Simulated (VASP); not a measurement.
# CuCl (Nantokite) (F-43m) in VASP: notebook

The runs below take CuCl (Nantokite) through G0W0 quasiparticle levels, evGW0 quasiparticle levels, with PBE.

Everything below comes from runs of VASP 6.6.1. Logs are shortened: lines on timing, memory, paths and dates and some standing lists are left out, and cuts for length are marked.

**What was measured.**

A printed reference work, data compilation reports, for a bulk crystal of CuCl at 4.2 K: band gap 3.399 eV (direct).

The runs below are set against these values where they give the same quantity.

## (1) Starting point

Symmetry: F-43m, No. 216, cubic system. Conventional cell: a = 5.300 Å, b = 5.300 Å, c = 5.300 Å, α = 90.00°, β = 90.00°, γ = 90.00°. Around Cu (site symmetry -43m) lie 4 Cl at 2.29 Å. Cl (site symmetry -43m) has 4 Cu at 2.29 Å as nearest neighbours.

## (2) G0W0 quasiparticle levels, PBE

POSCAR reads:

```
CuCl                                    
1.0
    0.0000000000      2.6497729772      2.6497729772
    2.6497729772      0.0000000000      2.6497729772
    2.6497729772      2.6497729772      0.0000000000
  Cu              Cl            
     1     1
Direct
     0.0000000000000000    0.0000000000000000    0.0000000000000000
     0.2500000000000000    0.2500000000000000    0.2500000000000000
```

INCAR.step1 reads:

```
PREC     = Accurate       # precision mode
ENCUT    = 500            # plane-wave cutoff, eV
EDIFF    = 1E-8           # SCF threshold, eV
ISMEAR   = 0              # smearing method
SIGMA    = 0.01           # smearing width, eV
LREAL    = F              # projectors in reciprocal space
LASPH    = T              # aspherical terms in the spheres
NELM     = 80             # most SCF steps
ALGO     = Normal         # electronic algorithm
LWAVE    = T              # write WAVECAR
LCHARG   = F              # write CHGCAR
GGA      = PE             # functional
KPAR     = 4
```

INCAR.step2 reads:

```
PREC     = Accurate       # precision mode
ENCUT    = 500            # plane-wave cutoff, eV
EDIFF    = 1E-8           # SCF threshold, eV
ISMEAR   = 0              # smearing method
SIGMA    = 0.01           # smearing width, eV
LREAL    = F              # projectors in reciprocal space
LASPH    = T              # aspherical terms in the spheres
NELM     = 1              # most SCF steps
ALGO     = Exact          # electronic algorithm
LWAVE    = T              # write WAVECAR
LCHARG   = F              # write CHGCAR
GGA      = PE             # functional
KPAR     = 4            
NBANDS   = 156            # bands
LOPTICS  = T              # frequency-dependent dielectric function
ISTART   = 1
```

INCAR.step3 reads:

```
PREC     = Accurate       # precision mode
ENCUT    = 500            # plane-wave cutoff, eV
EDIFF    = 1E-8           # SCF threshold, eV
ISMEAR   = 0              # smearing method
SIGMA    = 0.01           # smearing width, eV
LREAL    = F              # projectors in reciprocal space
LASPH    = T              # aspherical terms in the spheres
ALGO     = EVGW0          # electronic algorithm
LWAVE    = F              # write WAVECAR
LCHARG   = F              # write CHGCAR
GGA      = PE             # functional
KPAR     = 4            
NELMGW   = 1            
NBANDS   = 156            # bands
ENCUTGW  = 150            # cutoff of the response function
NOMEGA   = 48             # frequency points
PRECFOCK = Fast         
ISTART   = 1            
NBANDSGW = 17
```

KPOINTS reads:

```
regular mesh
0
Gamma
  6 6 6
```

Potentials or basis: VASP PAW PBE potentials, release 64 (Cu_GW, Cl_GW).

Run with:

```sh
$ cat potpaw_PBE.64/Cu_GW/POTCAR potpaw_PBE.64/Cl_GW/POTCAR > POTCAR
$ cp INCAR.step1 INCAR
$ mpirun -np 4 vasp_std > vasp.out
$ cp INCAR.step2 INCAR
$ mpirun -np 4 vasp_std > vasp.out
$ cp INCAR.step3 INCAR
$ mpirun -np 4 vasp_std > vasp.out
```

OUTCAR:

```text
PREC = Accurate
   ENCUT = 500
   EDIFF = 1E-8
   ISMEAR = 0
   LREAL = F
   LASPH = T
   GGA = PE
   NELMGW = 1
   ENCUTGW = 150
   PRECFOCK = Fast
   ISTART = 1

 ion  position               nearest neighbor table
   1  0.000  0.000  0.000-   2 2.29   2 2.29   2 2.29   2 2.29
   2  0.250  0.250  0.250-   1 2.29   1 2.29   1 2.29   1 2.29

  LATTYP: Found a face centered cubic cell.
 ALAT       =     5.2995459544

  Lattice vectors:

 A1 = (   0.0000000000,   2.6497729772,   2.6497729772)
 A2 = (   2.6497729772,   0.0000000000,   2.6497729772)
 A3 = (   2.6497729772,   2.6497729772,   0.0000000000)

Analysis of symmetry for initial positions (statically):
[... 5 lines left out ...]
 face centered cubic supercell.

 Subroutine GETGRP returns: Found 24 space group operations
 (whereof 24 operations were pure point group operations)
 out of a pool of 48 trial point group operations.

The static configuration has the point symmetry T_d .

Analysis of symmetry for dynamics (positions and initial velocities):
[... 5 lines left out ...]
 face centered cubic supercell.

 Subroutine GETGRP returns: Found 24 space group operations
 (whereof 24 operations were pure point group operations)
 out of a pool of 48 trial point group operations.

The dynamic configuration has the point symmetry T_d .

 Subroutine INISYM returns: Found 24 space group operations
 (whereof 24 operations are pure point group operations),
 and found     1 'primitive' translations

----------------------------------------------------------------------------------------

                                     Primitive cell

  volume of cell :      37.2097

  direct lattice vectors                    reciprocal lattice vectors
     0.000000000  2.649772977  2.649772977    -0.188695411  0.188695411  0.188695411
     2.649772977  0.000000000  2.649772977     0.188695411 -0.188695411  0.188695411
     2.649772977  2.649772977  0.000000000     0.188695411  0.188695411 -0.188695411

  length of vectors
     3.747344882  3.747344882  3.747344882     0.326830038  0.326830038  0.326830038

  position of ions in fractional coordinates (direct lattice)
     0.000000000  0.000000000  0.000000000
     0.250000000  0.250000000  0.250000000

  ion indices of the primitive-cell ions
   primitive index   ion index
                 1           1
                 2           2

----------------------------------------------------------------------------------------

 KPOINTS: regular mesh

Automatic generation of k-mesh.
 Grid dimensions read from file:
 generate k-points for:    6    6    6

 Generating k-lattice:

  Cartesian coordinates                     Fractional coordinates (reciprocal lattice)
    -0.031449235  0.031449235  0.031449235     0.166666667  0.000000000  0.000000000
     0.031449235 -0.031449235  0.031449235     0.000000000  0.166666667  0.000000000
     0.031449235  0.031449235 -0.031449235     0.000000000  0.000000000  0.166666667

  Length of vectors
     0.054471673  0.054471673  0.054471673

  Shift w.r.t. Gamma in fractional coordinates (k-lattice)
     0.000000000  0.000000000  0.000000000

 Subroutine IBZKPT returns following result:
 ===========================================

 Found     16 irreducible k-points:

 Following reciprocal coordinates:
            Coordinates               Weight
  0.000000  0.000000  0.000000      1.000000
  0.166667  0.000000  0.000000      8.000000
  0.333333  0.000000  0.000000      8.000000
  0.500000  0.000000  0.000000      4.000000
  0.166667  0.166667  0.000000      6.000000
  0.333333  0.166667  0.000000     24.000000
[... 8 lines left out ...]
 -0.333333  0.333333  0.166667     24.000000
 -0.333333  0.500000  0.166667     12.000000
   k-points           NKPTS =     16   k-points in BZ     NKDIM =    216   number of bands    NBANDS=    156
   number of dos      NEDOS =    301   number of ions     NIONS =      2
   total plane-waves  NPLWV =  21952
   dimension x,y,z NGX =    28 NGY =   28 NGZ =   28
   dimension x,y,z NGXF=    56 NGYF=   56 NGZF=   56
   ions per type =               1   1
   NGX,Y,Z   is equivalent  to a cutoff of  12.42, 12.42, 12.42 a.u.
   NGXF,Y,Z  is equivalent  to a cutoff of  24.84, 24.84, 24.84 a.u.
 SYSTEM =  unknown system
   PREC   = accura    normal or accurate (medium, high low for compatibility)
   ISTART =      1    job   : 0-new  1-cont  2-samecut
   ICHARG =      0    charge: 1-file 2-atom 10-const
   ISPIN  =      1    spin polarized calculation?
   LNONCOLLINEAR =      F non collinear calculations
   LSORBIT =      F    spin-orbit coupling
   LASPH  =      T    aspherical Exc in radial PAW
   ENCUT  =  500.0 eV  36.75 Ry    6.06 a.u.   6.83  6.83  6.83*2*pi/ulx,y,z
   NELM   =     60;   NELMIN=  2; NELMDL=  0     # of ELM steps
   EDIFF  = 0.1E-07   stopping-criterion for ELM
   LREAL  =      F    real-space projection
   EDIFFG = 0.1E-06   stopping-criterion for IOM
   NSW    =      0    number of steps for IOM
   IBRION =     -1    ionic relax: 0-MD 1-quasi-New 2-CG
   NFREE  =      0    steps in history (QN), initial steepest desc. (CG)
   ISIF   =      0    stress and relaxation
   ISYM   =      3    0-nonsym 1-usesym 2-fastsym
   POTIM  = 0.5000    time-step for ionic-motion
   TEBEG  =    0.0;   TEEND  =   0.0 temperature during run
   PSTRESS=    0.0 pullay stress
   NELECT =      18.0000    total number of electrons
   NUPDOWN=      -1.0000    fix difference up-down
   EMIN   =  10.00;   EMAX   =-10.00  energy-range for DOS
   EFERMI =   0.00;   METHOD = LEGACY
   ISMEAR =     0;   SIGMA  =   0.01  broadening in eV -4-tet -1-fermi 0-gaus
   EFERMI_NEDOS =   21; number of points for ismear=-14 and -15
   IALGO  =     38    algorithm
   IMIX   =      4    mixing-type and parameters
     AMIX     =   0.40;   BMIX     =  1.00
     AMIX_MAG =   1.60;   BMIX_MAG =  1.00
  volume/ion in A,a.u.               =      18.60       125.55
  Fermi-wavevector in a.u.,A,eV,Ry     =   1.285130  2.428543 22.470820  1.651559
  Thomas-Fermi vector in A             =   2.417282
   LORBIT       =      0    0 simple, 1 ext, 2 COOP (PROOUT), +10 PAW based schemes
   GGA     = PE    functional components
   LHFCALC =     T    Hartree Fock is set to
   PRECFOCK=fast      Normal, Fast or Accurate (Low or Medium for compatibility)
   ENCUT4O =  -1.0   cutoff for four orbital integrals eV
   NKREDX  =     1    reduce k-point grid by
   NKREDY  =     1    reduce k-point grid by
   NKREDZ  =     1    reduce k-point grid by
   AEXX    =    1.0000 exact exchange contribution
   HFSCREEN=    0.0000 screening length (either q_TF or 0.3 A-1)
   HFSCREENC=   0.0000 screening length for correlation (either q_TF or 0.3 A-1)
   ENCUTFOCK=  -1.0 apply spherical cutoff to Coloumb kernel
   IVDW    =     0    specifies the selected vdW correction
   LEPSILON=     F    determine dielectric tensor
   LRPA    =     F    only Hartree local field effects (RPA)
   LRPAFORCE           =     F    calculate RPA forces
   ENCUTGW             = 150.0    cutoff for response function in eV
   ENCUTGWSOFT         = 120.0    soft cutoff for Coulomb kernel in GW response function in eV
   ENCUTLF             =  -1.0    cutoff for local field effects
   NELMGW              =     1    number of iterations in solving QP/BSE equation
   NELMHF              =     1    number of iterations in the inner HF iteration
   NKREDLFX            =     1    NKREDLFY  =   1   NKREDLFZ  =   1
 non-spin polarized calculation
 Gauss-broadening in eV      SIGMA  =   0.01
  energy-cutoff  :      500.00
  volume of cell :       37.21
 maximum number of plane-waves:       960
  NGX = 16; NGY = 16; NGZ = 16
   NGX = 13   NGY = 13   NGZ = 13
 maximum number of plane-waves:       169

 QP shifts <psi_nk| G(iteration)W_0 |psi_nk>: iteration 1
 for sc-GW calculations column KS-energies equals QP-energies in previous step
 and V_xc(KS)=  KS-energies - (<T + V_ion + V_H > + <T+V_H+V_ion>^1  + <V_x>^1)

 k-point   1 :       0.0000    0.0000    0.0000
  band No.  KS-energies  QP-energies   sigma(KS)   V_xc(KS)     V^pw_x(r,r')   Z            occupation Imag(sigma)

      1     -13.7487     -14.4403     -15.9860     -14.9040     -24.2191       0.6392       2.0000       1.2837
      2      -1.5972      -2.5839     -16.8043     -15.3817     -21.5119       0.6936       2.0000       0.2930
      3      -1.5972      -2.5839     -16.8043     -15.3817     -21.5119       0.6936       2.0000       0.2930
      4      -1.5972      -2.5839     -16.8043     -15.3817     -21.5119       0.6936       2.0000       0.2930
      5       1.9244       0.9578     -20.4108     -18.9268     -28.4744       0.6513       2.0000       0.2178
      6       1.9244       0.9578     -20.4108     -18.9268     -28.4744       0.6513       2.0000       0.2178
[... 9 lines left out ...]
     16      16.7685      17.0497      -7.8625      -8.2174      -2.2039       0.7920       0.0000      -0.4757
     17      18.4720      18.6324      -8.0345      -8.2340      -2.6834       0.8041       0.0000      -0.6104

 k-point   2 :       0.1667    0.0000    0.0000
  band No.  KS-energies  QP-energies   sigma(KS)   V_xc(KS)     V^pw_x(r,r')   Z            occupation Imag(sigma)

      1     -13.6261     -14.3154     -16.0848     -15.0076     -24.2850       0.6400       2.0000       1.2551
      2      -2.1163      -3.1601     -15.8543     -14.3793     -20.0015       0.7077       2.0000       0.2837
      3      -1.5857      -2.5803     -16.7504     -15.3214     -21.3473       0.6960       2.0000       0.2832
      4      -1.5857      -2.5803     -16.7504     -15.3214     -21.3473       0.6960       2.0000       0.2832
      5       1.9105       0.9458     -20.3575     -18.8762     -28.4078       0.6513       2.0000       0.2192
      6       1.9105       0.9458     -20.3575     -18.8762     -28.4078       0.6513       2.0000       0.2192
[... 9 lines left out ...]
     16      16.8125      16.9282      -7.5836      -7.7282      -2.3817       0.8004       0.0000      -0.4880
     17      18.7914      19.1856      -8.5896      -9.0905      -2.7993       0.7870       0.0000      -0.6133

 k-point   3 :       0.3333    0.0000    0.0000
  band No.  KS-energies  QP-energies   sigma(KS)   V_xc(KS)     V^pw_x(r,r')   Z            occupation Imag(sigma)
[... 253 lines left out ...]
      1     -13.0958     -13.7685     -16.5543     -15.5055     -24.6269       0.6414       2.0000       1.1404
      2      -2.9105      -4.0671     -14.7056     -13.1052     -18.0798       0.7227       2.0000       0.2467
      3      -2.3342      -3.4502     -15.4265     -13.8656     -19.1887       0.7150       2.0000       0.2511
      4      -1.6767      -2.7476     -16.0682     -14.5699     -19.7824       0.7148       2.0000       0.2202
      5       1.7394       0.7871     -19.6219     -18.1600     -27.4593       0.6514       2.0000       0.2442
      6       1.9071       0.9558     -20.0672     -18.6109     -27.9407       0.6532       2.0000       0.2260
[... 9 lines left out ...]
     16      17.3253      18.3054     -11.3617     -12.6195      -5.5800       0.7792       0.0000      -0.4594
     17      19.5641      20.3412     -10.5155     -11.5192      -4.3891       0.7743       0.0000      -0.6312

 k-point  16 :      -0.3333    0.5000    0.1667
  band No.  KS-energies  QP-energies   sigma(KS)   V_xc(KS)     V^pw_x(r,r')   Z            occupation Imag(sigma)

      1     -13.0524     -13.7237     -16.5928     -15.5464     -24.6552       0.6416       2.0000       1.1316
      2      -3.0125      -4.1527     -14.8244     -13.2352     -18.4193       0.7175       2.0000       0.2718
      3      -2.1753      -3.2946     -15.4821     -13.9253     -19.0737       0.7190       2.0000       0.2309
      4      -1.7671      -2.8762     -15.7204     -14.1870     -19.0929       0.7233       2.0000       0.1981
      5       1.7127       0.7413     -18.8652     -17.3860     -26.2994       0.6567       2.0000       0.2409
      6       1.8575       0.9236     -20.1677     -18.7323     -28.1266       0.6506       2.0000       0.2327
[... 9 lines left out ...]
     16      17.5065      18.1797     -10.4573     -11.3213      -4.9009       0.7791       0.0000      -0.4663
     17      17.6631      18.5893     -10.9059     -12.0940      -5.0515       0.7795       0.0000      -0.4639
```

Wall time 2.4 min (4 MPI ranks of Intel Xeon 6975P-C (Granite Rapids), shared host); peak memory 0.86 GiB.

What came out:

```yaml
Band_gap_on_the_k_mesh_mean-field_level: 0.66 eV, direct
Quasiparticle_gap: 1.88 eV
Least_direct_quasiparticle_gap: 1.88 eV
```

Caveat: screening cutoff and mesh are small and nothing is extrapolated, so the quasiparticle values aren't converged.

(Continued in part 2 of 3.)

A second look at the settings:

The output of the VASP run above holds a warning:

```
Automatic setting of frequency mesh for GW failed. Frequency mesh
properly not suitable for determining QP energies. Consider
increasing number of kpoints.
```

The frequency grid, with NOMEGA = 48 and OMEGAMAX left to VASP, is too coarse for a Kohn–Sham gap of 0.66 eV. The warning speaks of k-points, but it appears when OMEGAMAX/NOMEGA is more than about half the Kohn–Sham gap, and a denser frequency grid ends it on the same k mesh.

So the calculation was run again with these lines in the INCAR, all else as before:

```
NOMEGA = 112
OMEGAMAX = 30
```

The warning no longer appears. A third run, with NOMEGA = 208, tests whether that is enough.

|  | first run | second run | third run |
| --- | --- | --- | --- |
| quasiparticle gap (eV) | 1.88 | 1.87 | 1.80 |

The gap is not yet settled: the two finer grids differ by 0.07 eV. VASP's default broadening (CSHIFT) shrinks with the grid's spacing, so finer grids also sharpen the poles, and the three values, 1.80 to 1.88 eV, show the uncertainty from this source. The k mesh, the bands and the response cutoff are unchanged, so this says nothing about their convergence.

All runs used VASP 6.6.1, the later ones in a build with local bug fixes that don't change this comparison. The second took 20 min on one core of an Intel Xeon Platinum 8375C, on a shared host.
